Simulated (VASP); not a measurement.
# Si (Imma) in VASP: G0W0 quasiparticle levels with PBEsol

Aim: the G0W0 quasiparticle levels of Si with PBEsol.

Program: VASP 6.6.1. These are calculated values, not measurements. Logs are shortened: lines on timing, memory, paths and dates and some standing lists are left out, and cuts for length are marked.

## Step 1: The cell of the first run

The structure is orthorhombic, space group Imma (No. 74). Conventional cell: a = 3.823 Å, b = 3.881 Å, c = 5.488 Å, α = 90.00°, β = 90.00°, γ = 90.00°. Within 3.1 Å of Si (site symmetry mm2) lie 4 Si at 2.36 to 2.37 Å.

## Step 2: G0W0 quasiparticle levels, PBEsol

The input, POSCAR:

```
Si
1.0
   -0.0205123920      2.7234863426      2.7439987347
    2.7234863426     -0.0205123920      2.7439987347
    2.7029739506      2.7029739506      0.0000000000
Si
2
Direct
   -0.0009535334     -0.0009535334      0.0009535334
    0.2509535334      0.2509535334      0.2490464666
```

The input, INCAR.step1:

```
ALGO = Normal
EDIFF = 1E-8
ENCUT = 500
GGA = PS
ISMEAR = 0
LASPH = T
LCHARG = F
LREAL = F
LWAVE = T
NELM = 100
PREC = Accurate
SIGMA = 0.01
```

The input, INCAR.step2:

```
ALGO = Exact
EDIFF = 1E-8
ENCUT = 500
GGA = PS
ISMEAR = 0
ISTART = 1
LASPH = T
LCHARG = F
LOPTICS = T
LREAL = F
LWAVE = T
NBANDS = 96
NELM = 1
PREC = Accurate
SIGMA = 0.01
```

The input, INCAR.step3:

```
ALGO = EVGW0
EDIFF = 1E-8
ENCUT = 500
ENCUTGW = 100.0
GGA = PS
ISMEAR = 0
ISTART = 1
LASPH = T
LCHARG = F
LREAL = F
LWAVE = F
NBANDS = 96
NBANDSGW = 12
NELMGW = 1
NOMEGA = 48
PREC = Accurate
PRECFOCK = Fast
SIGMA = 0.01
```

The input, KPOINTS:

```
k-points
0
Gamma
  4 4 4
```

Potentials or basis: VASP PAW PBE potentials, release 64 (Si_GW).

Started as:

```console
> cat potpaw_PBE.64/Si_GW/POTCAR > POTCAR
> cp INCAR.step1 INCAR
> mpirun -np 1 vasp_std > vasp.out
> cp INCAR.step2 INCAR
> mpirun -np 1 vasp_std > vasp.out
> cp INCAR.step3 INCAR
> mpirun -np 1 vasp_std > vasp.out
```

OUTCAR:

```text
EDIFF = 1E-8
   ENCUT = 500
   ENCUTGW = 100.0
   GGA = PS
   ISMEAR = 0
   ISTART = 1
   LASPH = T
   LREAL = F
   NELMGW = 1
   PREC = Accurate
   PRECFOCK = Fast

 ion  position               nearest neighbor table
   1  0.999  0.999  0.001-   2 2.36   2 2.36   2 2.37   2 2.37
   2  0.251  0.251  0.249-   1 2.36   1 2.36   1 2.37   1 2.37

  LATTYP: Found a body centered orthorhombic cell.
 ALAT       =     3.8225824197
 B/A-ratio  =     1.0151776468
 C/A-ratio  =     1.4356779964

  Lattice vectors:

 A1 = (   0.0205123920,  -2.7234863426,  -2.7439987347)
 A2 = (  -0.0205123920,   2.7234863426,  -2.7439987347)
 A3 = (   2.7234863426,  -0.0205123920,   2.7439987347)

Analysis of symmetry for initial positions (statically):
=====================================================================
 Subroutine PRICEL returns:
 Original cell was already a primitive cell.

 Routine SETGRP: Setting up the symmetry group for a
 body centered orthorhombic supercell.

 Subroutine GETGRP returns: Found  8 space group operations
 (whereof  4 operations were pure point group operations)
 out of a pool of  8 trial point group operations.

The static configuration has the point symmetry C_2v.
 The point group associated with its full space group is D_2h.

Analysis of symmetry for dynamics (positions and initial velocities):
=====================================================================
 Subroutine PRICEL returns:
 Original cell was already a primitive cell.

 Routine SETGRP: Setting up the symmetry group for a
 body centered orthorhombic supercell.

 Subroutine GETGRP returns: Found  8 space group operations
 (whereof  4 operations were pure point group operations)
 out of a pool of  8 trial point group operations.

The dynamic configuration has the point symmetry C_2v.
 The point group associated with its full space group is D_2h.

 Subroutine INISYM returns: Found  8 space group operations
 (whereof  4 operations are pure point group operations),
 and found     1 'primitive' translations

----------------------------------------------------------------------------------------

                                     Primitive cell

  volume of cell :      40.7042

  direct lattice vectors                    reciprocal lattice vectors
    -0.020512392  2.723486343  2.743998735    -0.182215827  0.182215827  0.182215827
     2.723486343 -0.020512392  2.743998735     0.182215827 -0.182215827  0.182215827
     2.702973951  2.702973951  0.000000000     0.184981435  0.184981435 -0.182215827

  length of vectors
     3.866177398  3.866177398  3.822582420     0.315607071  0.315607071  0.318808517

  position of ions in fractional coordinates (direct lattice)
     0.999046467  0.999046467  0.000953533
     0.250953533  0.250953533  0.249046467

  ion indices of the primitive-cell ions
   primitive index   ion index
                 1           1
                 2           2

----------------------------------------------------------------------------------------

 KPOINTS: k-points

Automatic generation of k-mesh.
 Grid dimensions read from file:
 generate k-points for:    4    4    4

 Generating k-lattice:

  Cartesian coordinates                     Fractional coordinates (reciprocal lattice)
    -0.045553957  0.045553957  0.045553957     0.250000000  0.000000000  0.000000000
     0.045553957 -0.045553957  0.045553957     0.000000000  0.250000000  0.000000000
     0.046245359  0.046245359 -0.045553957     0.000000000  0.000000000  0.250000000

  Length of vectors
     0.078901768  0.078901768  0.079702129

  Shift w.r.t. Gamma in fractional coordinates (k-lattice)
     0.000000000  0.000000000  0.000000000

 Subroutine IBZKPT returns following result:
 ===========================================

 Found     18 irreducible k-points:

 Following reciprocal coordinates:
            Coordinates               Weight
  0.000000  0.000000  0.000000      1.000000
  0.250000  0.000000  0.000000      4.000000
  0.500000  0.000000  0.000000      2.000000
  0.250000  0.250000  0.000000      2.000000
  0.500000  0.250000  0.000000      4.000000
 -0.250000  0.250000  0.000000      2.000000
[... 10 lines left out ...]
  0.250000  0.250000  0.500000      2.000000
 -0.250000  0.250000  0.500000      2.000000
   k-points           NKPTS =     18   k-points in BZ     NKDIM =     64   number of bands    NBANDS=     96
   number of dos      NEDOS =    301   number of ions     NIONS =      2
   total plane-waves  NPLWV =  21952
   dimension x,y,z NGX =    28 NGY =   28 NGZ =   28
   dimension x,y,z NGXF=    56 NGYF=   56 NGZF=   56
   ions per type =               2
   NGX,Y,Z   is equivalent  to a cutoff of  12.04, 12.04, 12.18 a.u.
   NGXF,Y,Z  is equivalent  to a cutoff of  24.08, 24.08, 24.35 a.u.
 SYSTEM =  unknown system
   PREC   = accura    normal or accurate (medium, high low for compatibility)
   ISTART =      1    job   : 0-new  1-cont  2-samecut
   ICHARG =      0    charge: 1-file 2-atom 10-const
   ISPIN  =      1    spin polarized calculation?
   LNONCOLLINEAR =      F non collinear calculations
   LSORBIT =      F    spin-orbit coupling
   LASPH  =      T    aspherical Exc in radial PAW
   ENCUT  =  500.0 eV  36.75 Ry    6.06 a.u.   7.05  7.05  6.97*2*pi/ulx,y,z
   NELM   =     60;   NELMIN=  2; NELMDL=  0     # of ELM steps
   EDIFF  = 0.1E-07   stopping-criterion for ELM
   LREAL  =      F    real-space projection
   EDIFFG = 0.1E-06   stopping-criterion for IOM
   NSW    =      0    number of steps for IOM
   IBRION =     -1    ionic relax: 0-MD 1-quasi-New 2-CG
   NFREE  =      0    steps in history (QN), initial steepest desc. (CG)
   ISIF   =      0    stress and relaxation
   ISYM   =      3    0-nonsym 1-usesym 2-fastsym
   POTIM  = 0.5000    time-step for ionic-motion
   TEBEG  =    0.0;   TEEND  =   0.0 temperature during run
   PSTRESS=    0.0 pullay stress
   NELECT =       8.0000    total number of electrons
   NUPDOWN=      -1.0000    fix difference up-down
   EMIN   =  10.00;   EMAX   =-10.00  energy-range for DOS
   EFERMI =   0.00;   METHOD = LEGACY
   ISMEAR =     0;   SIGMA  =   0.01  broadening in eV -4-tet -1-fermi 0-gaus
   EFERMI_NEDOS =   21; number of points for ismear=-14 and -15
   IALGO  =     38    algorithm
   IMIX   =      4    mixing-type and parameters
     AMIX     =   0.40;   BMIX     =  1.00
     AMIX_MAG =   1.60;   BMIX_MAG =  1.00
  volume/ion in A,a.u.               =      20.35       137.34
  Fermi-wavevector in a.u.,A,eV,Ry     =   0.951828  1.798693 12.326547  0.905976
  Thomas-Fermi vector in A             =   2.080334
   LORBIT       =      0    0 simple, 1 ext, 2 COOP (PROOUT), +10 PAW based schemes
   GGA     = PS    functional components
   LHFCALC =     T    Hartree Fock is set to
   PRECFOCK=fast      Normal, Fast or Accurate (Low or Medium for compatibility)
   ENCUT4O =  -1.0   cutoff for four orbital integrals eV
   NKREDX  =     1    reduce k-point grid by
   NKREDY  =     1    reduce k-point grid by
   NKREDZ  =     1    reduce k-point grid by
   AEXX    =    1.0000 exact exchange contribution
   HFSCREEN=    0.0000 screening length (either q_TF or 0.3 A-1)
   HFSCREENC=   0.0000 screening length for correlation (either q_TF or 0.3 A-1)
   ENCUTFOCK=  -1.0 apply spherical cutoff to Coloumb kernel
   IVDW    =     0    specifies the selected vdW correction
   LEPSILON=     F    determine dielectric tensor
   LRPA    =     F    only Hartree local field effects (RPA)
   LRPAFORCE           =     F    calculate RPA forces
   ENCUTGW             = 100.0    cutoff for response function in eV
   ENCUTGWSOFT         =  80.0    soft cutoff for Coulomb kernel in GW response function in eV
   ENCUTLF             =  -1.0    cutoff for local field effects
   NELMGW              =     1    number of iterations in solving QP/BSE equation
   NELMHF              =     1    number of iterations in the inner HF iteration
   NKREDLFX            =     1    NKREDLFY  =   1   NKREDLFZ  =   1
 non-spin polarized calculation
 Gauss-broadening in eV      SIGMA  =   0.01
  energy-cutoff  :      500.00
  volume of cell :       40.70
 maximum number of plane-waves:      1048
  NGX = 16; NGY = 16; NGZ = 16
   NGX = 15   NGY = 15   NGZ = 13
 maximum number of plane-waves:       100
 NGX is ok and might be reduce to    14

 QP shifts <psi_nk| G(iteration)W_0 |psi_nk>: iteration 1
 for sc-GW calculations column KS-energies equals QP-energies in previous step
 and V_xc(KS)=  KS-energies - (<T + V_ion + V_H > + <T+V_H+V_ion>^1  + <V_x>^1)

 k-point   1 :       0.0000    0.0000    0.0000
  band No.  KS-energies  QP-energies   sigma(KS)   V_xc(KS)     V^pw_x(r,r')   Z            occupation Imag(sigma)

      1      -6.5802      -6.9862     -11.0374     -10.4374     -17.3995       0.6766       2.0000       1.2241
      2       5.2576       4.8653     -11.8428     -11.3241     -12.9013       0.7562       2.0000       0.1022
      3       5.2711       4.8801     -11.8796     -11.3623     -12.9467       0.7559       2.0000       0.1047
      4       5.3959       5.0080     -11.8902     -11.3776     -12.9432       0.7569       2.0000       0.1032
      5       7.7087       7.9324      -9.8085     -10.1070      -5.5731       0.7494       0.0000      -0.0639
      6       7.7846       8.0134      -9.8512     -10.1565      -5.5819       0.7495       0.0000      -0.0643
      7       7.8793       8.1042      -9.8287     -10.1287      -5.5409       0.7497       0.0000      -0.0668
      8       8.4736       8.8241     -10.5492     -11.0194      -5.8441       0.7453       0.0000      -0.0659
      9      12.8972      13.2022      -9.5915     -10.0011      -4.1730       0.7448       0.0000      -0.2109
     10      12.9394      12.9698      -7.9526      -7.9923      -2.6082       0.7666       0.0000      -0.2872
     11      13.0365      13.3418      -9.6020     -10.0115      -4.1495       0.7454       0.0000      -0.2208
     12      16.1802      16.1948      -8.4309      -8.4502      -2.2376       0.7571       0.0000      -0.5837

 k-point   2 :       0.2500    0.0000    0.0000
  band No.  KS-energies  QP-energies   sigma(KS)   V_xc(KS)     V^pw_x(r,r')   Z            occupation Imag(sigma)

      1      -5.7980      -6.2056     -11.1256     -10.5153     -17.1452       0.6679       2.0000       1.0882
      2       1.3285       0.8954     -11.2656     -10.6665     -13.6961       0.7229       2.0000       0.1784
      3       4.5243       4.1265     -11.6522     -11.1209     -12.8905       0.7487       2.0000       0.1056
      4       4.6484       4.2524     -11.6753     -11.1471     -12.9049       0.7498       2.0000       0.1032
      5       7.2607       7.4892      -9.8927     -10.1952      -5.6824       0.7550       0.0000      -0.0473
      6       8.7064       8.9378      -9.8457     -10.1536      -5.3327       0.7518       0.0000      -0.0857
      7       8.8090       9.0405      -9.8598     -10.1679      -5.3045       0.7517       0.0000      -0.0895
      8      11.9811      12.2548     -10.2579     -10.6302      -4.8153       0.7351       0.0000      -0.2138
      9      12.3661      12.5941      -9.3641      -9.6693      -3.9928       0.7472       0.0000      -0.2301
     10      12.4975      12.7217      -9.3449      -9.6452      -3.9545       0.7466       0.0000      -0.2367
     11      14.0428      14.0581      -8.0934      -8.1137      -2.4217       0.7527       0.0000      -0.3538
     12      16.7608      16.8416      -8.7241      -8.8337      -2.5893       0.7373       0.0000      -0.5434
[... 228 lines left out ...]
      1      -4.5123      -4.9382     -11.2849     -10.6669     -16.7380       0.6892       2.0000       0.8918
      2      -0.1735      -0.5995     -11.5174     -10.9149     -14.8405       0.7070       2.0000       0.3005
      3       1.5367       1.0844     -10.7175     -10.0990     -12.8495       0.7313       2.0000       0.1466
      4       3.9588       3.5379     -11.5530     -10.9896     -12.9651       0.7470       2.0000       0.1043
      5       7.6116       7.8117      -9.3826      -9.6465      -5.0519       0.7587       0.0000      -0.0622
      6       9.9557      10.2127      -9.8525     -10.1984      -4.7871       0.7430       0.0000      -0.1432
      7      10.2245      10.4146     -10.0396     -10.2922      -5.3382       0.7527       0.0000      -0.1210
      8      11.1595      11.3937      -9.7073     -10.0251      -4.3424       0.7371       0.0000      -0.1964
      9      11.5894      11.7877      -9.2715      -9.5351      -4.1869       0.7521       0.0000      -0.1934
     10      15.0466      15.2398      -9.7773     -10.0415      -3.4375       0.7313       0.0000      -0.4638
     11      17.5896      17.6776      -8.7692      -8.8879      -2.5319       0.7412       0.0000      -0.5936
     12      18.5270      18.5705      -8.5482      -8.6065      -2.3652       0.7478       0.0000      -0.6576

 k-point  18 :      -0.2500    0.2500    0.5000
  band No.  KS-energies  QP-energies   sigma(KS)   V_xc(KS)     V^pw_x(r,r')   Z            occupation Imag(sigma)

      1      -2.3010      -2.7060     -11.5369     -10.9536     -15.9946       0.6943       2.0000       0.5564
      2      -2.3010      -2.7060     -11.5369     -10.9536     -15.9946       0.6943       2.0000       0.5564
      3       1.4566       0.9922     -10.6644     -10.0294     -12.8202       0.7314       2.0000       0.1515
      4       1.4566       0.9922     -10.6644     -10.0294     -12.8202       0.7314       2.0000       0.1515
      5       9.4104       9.5534      -9.4464      -9.6353      -4.8779       0.7570       0.0000      -0.1057
      6       9.4104       9.5534      -9.4464      -9.6353      -4.8779       0.7570       0.0000      -0.1057
      7      10.1119      10.3680      -9.7928     -10.1381      -4.6804       0.7415       0.0000      -0.1476
      8      10.1119      10.3680      -9.7928     -10.1381      -4.6804       0.7415       0.0000      -0.1476
      9      15.8013      16.0558     -10.3625     -10.7117      -3.8510       0.7290       0.0000      -0.5401
     10      15.8013      16.0558     -10.3625     -10.7117      -3.8510       0.7290       0.0000      -0.5401
     11      18.2539      18.5163     -10.1039     -10.4608      -3.3625       0.7355       0.0000      -0.7484
     12      18.2539      18.5163     -10.1039     -10.4608      -3.3625       0.7355       0.0000      -0.7484
```

Wall time 6.6 min (1 thread of AMD EPYC 7R13, shared host); peak memory 0.53 GiB.

Results:

| Quantity | Value |
| --- | --- |
| Quasiparticle gap | 0.95 eV |
| Least direct quasiparticle gap | 2.92 eV |
| Band gap of the starting levels on the mesh | 0.44 eV |
| Least direct gap of the starting levels on the mesh | 2.31 eV |

Caveat: the k points lie up to 0.50 Å⁻¹ apart; screening cutoff and mesh are small and nothing is extrapolated, so the quasiparticle values aren't converged.

A second look at the settings:

The output of the VASP run above holds a warning:

```
Automatic setting of frequency mesh for GW failed. Frequency mesh
properly not suitable for determining QP energies. Consider
increasing number of kpoints.
```

The frequency grid, with NOMEGA = 48 and OMEGAMAX left to VASP, is too coarse for a Kohn–Sham gap of 0.44 eV. The warning speaks of k-points, but it appears when OMEGAMAX/NOMEGA is more than about half the Kohn–Sham gap, and a denser frequency grid ends it on the same k mesh.

The run was repeated with these lines in the INCAR, and nothing else changed:

```
NOMEGA = 160
OMEGAMAX = 30
```

The warning no longer appears. A third run, with NOMEGA = 256, tests whether that is enough.

|  | first run | second run | third run |
| --- | --- | --- | --- |
| quasiparticle gap (eV) | 0.95 | 0.94 | 0.94 |
| least direct quasiparticle gap (eV) | 2.92 | 2.91 | 2.91 |

Here the coarse grid did little harm: the three values of the gap lie within 0.01 eV, and those of the direct gap within 0.01 eV. That could only be known by checking. The k mesh, the bands and the response cutoff are unchanged, so this says nothing about their convergence.

All runs used VASP 6.6.1, the later ones in a build with local bug fixes that don't change this comparison. The second took 103 s on one core of an Intel Xeon 6975P-C, on a shared host.
